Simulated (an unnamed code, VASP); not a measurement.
## Bi2Se3: VASP beside the unnamed code

Aim: how closely do two programs agree when they are given the same cell, functional and k mesh?

Program: the unnamed code. Level of theory: plane waves, with VASP 6.6.1 beside it; G0W0 gap at PBE. Results are calculated unless marked as measured.

## 1. Set-up

Symmetry: R-3m, No. 166, trigonal system. The conventional cell has a = 4.191 Å, b = 4.191 Å, c = 29.929 Å, α = 90.00°, β = 90.00°, γ = 120.00°. Nearest to Bi lie 6 Se at 2.89 to 3.11 Å. Nearest to Se lie 6 Bi at 3.11 Å. Nearest to Se lie 3 Bi at 2.89 Å. Farther neighbours and most contacts between anions are not listed.

## 2. The unnamed code: G0W0 gap, PBE

The unnamed code runs on its default PAW (the set named soft_2) files.

Quasiparticle shifts depend on high empty states and on the cores, so they are the hardest test of two PAW sets.

Contents of input.yaml:

```yaml
crystal:
  lattice:
    - [2.0956832629, 1.209943296, 9.9762290674]
    - [-2.0956832629, 1.209943296, 9.9762290674]
    - [0.0, -2.419886592, 9.9762290674]
  atoms:
    - { symbol: Bi, position: [0.398435, 0.398435, 0.398435] }
    - { symbol: Bi, position: [0.601565, 0.601565, 0.601565] }
    - { symbol: Se, position: [0.0, 0.0, 0.0] }
    - { symbol: Se, position: [0.215715, 0.215715, 0.215715] }
    - { symbol: Se, position: [0.784285, 0.784285, 0.784285] }
hamiltonian:
  xc: pbe
  pseudopotentials: { kind: paw }
kpoints:
  mp_grid: { grid: [4, 4, 4] }
scf:
  occupations: { method: fixed }
gw:
  n_empty_bands: 326
  ecut_chi: 100.0
  qp_bands: [v2, c2]
  qp_kpoints: band_edges
  screening: { model: contour_deformation }
```

Run with:

```console
$ dft run input.yaml --threads 4 --pin off --max-ram 9216MiB --backend cpu --events-out ev --progress --plain --runs-dir out
```

Numbers of over 12 decimals in the logs are rounded to 6 here.

The log of the run:

```text
Engine: dft, x86_64-unknown-linux-gnu
Pseudopotentials: kind: paw
Pseudopotential: Bi, paw, valence charge 15, recommended cutoff 420 eV (normal), Bi.paw
Pseudopotential: Se, paw, valence charge 16, recommended cutoff 420 eV (normal), Se.paw
Functional definition: PBE
  parameter kappa = 0.804
  parameter beta = 0.066725
  exchange = pbe_x(kappa = kappa, mu = beta*pi^2/3)
  correlation = pbe_c(beta = beta)
Crystal: 5 atoms, lattice volume = 151.778 Å³
Basis set: ecut = 420 eV, 2901 PW (Γ)
Bands: 47, of which v1, the nominal top of the filled ones, is band 39 counted from 1 (38 counted from 0)
Symmetry: 12 space group operations
Space group: R-3m (ITA 166), of the structure as read, at distance tolerance 5.3e-5 Å
k-points: 13 of 64
Non-local potential: Bi, projectors of the file, l = 0: 2, l = 1: 2, l = 2: 2, l = 3: 2
Non-local potential: Se, projectors of the file, l = 0: 2, l = 1: 2, l = 2: 3, l = 3: 1
PAW form: soft (Blöchl's): semilocal exchange-correlation on the pseudo side does not see the compensation charge
PAW one-centre angular grid: Bi, 590 points (default); XC on 64 Gauss nodes
PAW one-centre angular grid: Se, 590 points (default); XC on 64 Gauss nodes
Initial density: superposition of atomic densities (neutral atoms: chi_scale 0, normalization atom), corrected by the library's trained network
Initial wavefunctions: pseudopotential atomic-orbital guess
Functional: x = pbe(κ = 0.804, μ = 0.219515), c = pbe(β = 0.066725)
SCF iter   1: F=—  HF=-41202.297891 eV  |F-HF|=—  |Δ(HF+E_count)|=         —  Δρ=1.26e-3  dr2=4.42e-3  ethr=1.77e-3  ⟨swp⟩=5.0  Hψ=1971  notcnv=0  defer=71
preconditioner: auto → Resta (q_TF=auto, 2.442 Å⁻¹)  ε∞=4.0  [insulator: Δε(μ)=0.433 eV  Ē_g=9.183 eV  n_scr=42 (ndim 8)  ℏωp=15.9 eV  f_vac=0.065  ε∞_Penn≈4.0]
SCF iter   2: F=—  HF=-41202.295998 eV  |F-HF|=—  |Δ(HF+E_count)|=   1.89e-3  Δρ=5.87e-4  dr2=6.36e-4  ethr=5.66e-6  ⟨swp⟩=2.6  Hψ=1111  notcnv=0  defer=76
SCF iter   3: F=—  HF=-41202.296150 eV  |F-HF|=—  |Δ(HF+E_count)|=   1.52e-4  Δρ=2.91e-4  dr2=1.88e-4  ethr=8.15e-7  ⟨swp⟩=2.8  Hψ=1058  notcnv=0  defer=75
SCF iter   4: F=—  HF=-41202.296279 eV  |F-HF|=—  |Δ(HF+E_count)|=   1.29e-4  Δρ=1.18e-4  dr2=4.27e-5  ethr=2.41e-7  ⟨swp⟩=2.0  Hψ=893  notcnv=0  defer=53
SCF iter   5: F=—  HF=-41202.296298 eV  |F-HF|=—  |Δ(HF+E_count)|=   1.90e-5  Δρ=4.96e-5  dr2=5.63e-6  ethr=5.48e-8  ⟨swp⟩=2.8  Hψ=1059  notcnv=0  defer=24
SCF iter   6: F=—  HF=-41202.296304 eV  |F-HF|=—  |Δ(HF+E_count)|=   6.28e-6  Δρ=1.58e-5  dr2=7.76e-7  ethr=7.21e-9  ⟨swp⟩=2.0  Hψ=1098  notcnv=0  defer=24
SCF iter   7: F=-41202.296305 eV  HF=-41202.296305 eV  |F-HF|=9.94e-8  |Δ(HF+E_count)|=   5.49e-7  Δρ=7.61e-6  dr2=9.19e-8  ethr=1.28e-10  ⟨swp⟩=8.8  Hψ=2778  notcnv=0
SCF 1 converged in 7 iterations: F = -41202.296305 eV  dr2 = 9.19e-8
  greatest PAW one-centre occupation: 1.000 electrons in one spin orbital (limit 2), on the Se atom at site 4 (counted from 0), in its partial waves of l = 2
NSCF: frozen V_eff on 13 k-points
G₀W₀ screening: q 1/13
G₀W₀ screening: q 2/13 (q-point 5)
G₀W₀ screening: q 3/13 (q-point 2)
G₀W₀ screening: q 4/13
G₀W₀ screening: q 5/13 (q-point 6)
G₀W₀ screening: q 6/13 (q-point 9)
G₀W₀ screening: q 7/13 (q-point 10)
G₀W₀ screening: q 8/13 (q-point 11)
G₀W₀ screening: q 9/13 (q-point 12)
G₀W₀ screening: q 10/13 (q-point 3)
G₀W₀ screening: q 11/13 (q-point 7)
G₀W₀ screening: q 12/13 (q-point 8)
G₀W₀ screening: q 13/13
G₀W₀ self-energy: k 1/10
G₀W₀ self-energy: k 2/10
G₀W₀ self-energy: k 3/10
G₀W₀ self-energy: k 4/10
G₀W₀ self-energy: k 5/10
G₀W₀ self-energy: k 6/10
G₀W₀ self-energy: k 7/10
G₀W₀ self-energy: k 8/10
G₀W₀ self-energy: k 9/10
G₀W₀ self-energy: k 10/10
NSCF: frozen V_eff on 1 k-points
NSCF: frozen V_eff on 1 k-points
[...]
SCF converged after 7 iterations
Free energy (F): -41202.296305 eV
Harris-Foulkes:  -41202.296305 eV  (|F-HF|=9.94e-8)
Internal energy: -41202.296305 eV  (E = F + TS)
E sigma→0 (E₀):  -41202.296305 eV
Fermi energy:    7.873941 eV
--- Per-component energies (eV) ---
  E_band       = -1409.352290
  E_kinetic    = 954.737053
  E_local      = -10859.890685  (includes V_loc(G=0)·N_el)
  E_nonlocal   = -663.238422
  E_hartree    = 4828.538337
  E_xc         = -615.353266
  E_vxc        = -582.653349  (∫ρ·V_xc dr)
  E_paw        = -27059.510216  (= ΣΔE_a)
  E_vpaw       = 84.612337  (= ΣTr[D̂ρ^β])
  E_aug_tail   = -0.002608  (compensation charges beyond the density's cutoff)
  E_ewald      = -7787.576498
  E_smearing   = -0.000000  (= −TS)
  E_closure    = 0.000000  (closes the sum)
  Σ components = -41202.296305   (vs F -41202.296305, Δ=0.00e0)
--- Band table (eV; the first three rows and the last of 13) ---
  k-point 0: bands = [... 35 lower, 6.4101, 6.9289, 6.9289, 7.8739, 8.3158, 9.5514, 9.5514, 10.1530, ... 4 higher]
  k-point 1: bands = [... 35 lower, 6.4110, 6.8680, 6.9124, 7.5001, 9.2318, 10.0380, 10.2210, 10.7882, ... 4 higher]
  k-point 2: bands = [... 35 lower, 5.3998, 6.2248, 6.8656, 7.3696, 8.9880, 10.1120, 10.9534, 11.0415, ... 4 higher]
  k-point 12: bands = [... 35 lower, 6.6307, 6.8323, 6.8323, 7.5342, 8.5876, 9.7219, 9.7219, 10.0847, ... 4 higher]
--- G₀W₀: contour deformation, 8 samples at zero and on the imaginary axis and 1 off it, 64 q-points, 326 empty bands' worth ---
  eigenvalues of the whole cell's RPA ε∞ on this k-mesh (on a slab, of 1 + 4πα/V) = 15.1444, 19.3428, 19.3428; static W/v taken at q = 0 is 0.042038
  bands read: the sum over 365 bands ends inside a degenerate multiplet in 2 slots, whose members it reads at an even weight; the widest, k=0: bands 365 to 366 (counted from 1) at 1/2 each
  gw.qp_kpoints: band_edges: 10 of 13 stored k-points solved, in 1 pass; an edge of the gap read off the rows below is read off those points alone
    valence top: of the k-points left out ik 11 came nearest to being solved in a further pass, in band 39 (counted from 1, as in the quasiparticle table): it holds the edge there only if its correction is more favourable than any solved in that band by at least 0.591 eV; those differ by 0.103 eV
    conduction bottom: of the k-points left out ik 9 came nearest to being solved in a further pass, in band 40 (counted from 1, as in the quasiparticle table): it holds the edge there only if its correction is more favourable than any solved in that band by at least 0.938 eV; those differ by 0.101 eV
  `?` marks the rows in doubt; gw_qp.tsv's column doubts and the gw_qp event give each row's grounds
    ik  band        ε_KS         Σx   Σc(E_QP)       V_xc       Z   E_QP_lin       E_QP  E_QP is
     0    38      6.9289   -17.0031     1.8625   -14.7603  0.7264     6.5559     6.5486  root
     0    39      7.8739   -16.3169     0.7795   -15.2909  0.7418     7.6289     7.6275  root
     0    40      8.3158    -9.6516    -2.9389   -12.6176  0.7786     8.3430     8.3430  root
     0    41      9.5514    -9.9078    -3.2831   -13.2798  0.7619     9.6403     9.6403  root
     1    38      6.9124   -17.0118     1.9075   -14.7354  0.7236     6.5447     6.5435  root
     1    39      7.5001   -16.6376     1.2429   -15.1049  0.7342     7.2120     7.2103  root
     1    40      9.2318    -9.7354    -3.2095   -13.0089  0.7567     9.2958     9.2957  root
     1    41     10.0380   -10.3892    -3.4046   -13.9148  0.7580    10.1590    10.1590  root
     2    38      6.8656   -16.9617     1.8775   -14.6904  0.7269     6.4847     6.4718  root ?
     2    39      7.3696   -16.3420     1.1398   -14.8927  0.7421     7.0634     7.0601  root ?
     2    40      8.9880    -9.6036    -3.0833   -12.7398  0.7728     9.0408     9.0409  root
     2    41     10.1120   -10.0716    -3.3525   -13.5364  0.7574    10.2242    10.2243  root
     4    38      7.0870   -16.2080     1.3389   -14.5417  0.7306     6.7650     6.7596  root ?
     4    39      7.2186   -16.6446     1.5114   -14.8049  0.7283     6.8930     6.8902  root
     4    40      9.9598   -10.1591    -3.3135   -13.5756  0.7536    10.0630    10.0628  root
     4    41     10.0581   -10.2940    -3.4014   -13.8204  0.7514    10.1836    10.1832  root
     5    38      6.8057   -15.8300     1.4820   -14.0072  0.7116     6.4769     6.4650  root
     5    39      7.3993   -16.8516     1.3979   -15.1346  0.7374     7.0836     7.0803  root ?
     5    40      9.8768   -10.1343    -3.3540   -13.6129  0.7611    10.0015    10.0014  root
     5    41     10.3549   -10.7790    -3.4923   -14.3961  0.7260    10.4768    10.4797  root
     6    38      6.6369   -16.7743     2.0317   -14.3526  0.7131     6.2552     6.2469  root ?
     6    39      6.9772   -16.3362     1.4291   -14.5599  0.7370     6.6347     6.6299  root
     6    40      9.4052    -9.8825    -3.1824   -13.1073  0.7490     9.4475     9.4476  root
     6    41     10.0553    -9.4619    -3.3662   -12.9092  0.7731    10.1363    10.1363  root
     7    38      6.8855   -16.9675     1.8940   -14.6980  0.7244     6.5126     6.5100  root
     7    39      7.6914   -15.9337     0.8065   -14.8825  0.7406     7.4442     7.4467  root
     7    40      8.4723   -10.1056    -2.8742   -13.0039  0.7636     8.4964     8.4964  root
     7    41      9.6292    -9.9851    -3.3123   -13.3898  0.7578     9.7217     9.7216  root
     8    38      6.9851   -17.0255     1.8450   -14.8047  0.7277     6.6169     6.6093  root
     8    39      7.6990   -16.6593     1.0825   -15.3012  0.7423     7.4252     7.4234  root
     8    40      8.9719    -9.6371    -3.1403   -12.8421  0.7750     9.0365     9.0365  root
     8    41     10.0630   -10.2410    -3.3844   -13.7469  0.7552    10.1846    10.1845  root
    10    38      6.8902   -16.8898     1.8884   -14.6245  0.7229     6.5199     6.5133  root ?
    10    39      7.4865   -16.0585     1.0705   -14.7113  0.7348     7.2114     7.2098  root
    10    40      9.2458   -10.4591    -3.1098   -13.6422  0.7525     9.3192     9.3190  root
    10    41     10.1211   -10.4379    -3.3778   -13.9418  0.7519    10.2474    10.2473  root
    12    38      6.8323   -16.9355     1.9463   -14.6190  0.7216     6.4589     6.4622  root
    12    39      7.5342   -16.1591     1.0940   -14.8012  0.7332     7.2646     7.2703  root
    12    40      8.5876   -10.0215    -3.0084   -13.0658  0.7542     8.6235     8.6235  root
    12    41      9.7219   -10.0845    -3.3506   -13.5319  0.7516     9.8189     9.8187  root
```

Wall time 4.4 min (4 threads of Intel Xeon Platinum 8559C (Emerald Rapids), shared host); peak memory 1.5 GiB; 17 min of CPU time.

In the SCF lines HF is the Harris–Foulkes energy and dr2 the Hartree energy of the density residual, in eV; the loop may stop once dr2 is under the threshold and the program's other checks hold. Hψ counts applications of the Hamiltonian.

(Part 1 of 2 ends here.)

[Lines on the potential files, build, host, timing and source positions are cut from VASP's logs without a mark.]

[Logs are printed without paths, hosts, clocks, repeated set-up lines and the standing remarks that a program may print on its own settings, such as how far it seeks lower states.]

[Hosts, paths, dates, database ids (printed as entryN), source tags and the programs' standing remarks are cut or masked in the printed files.]
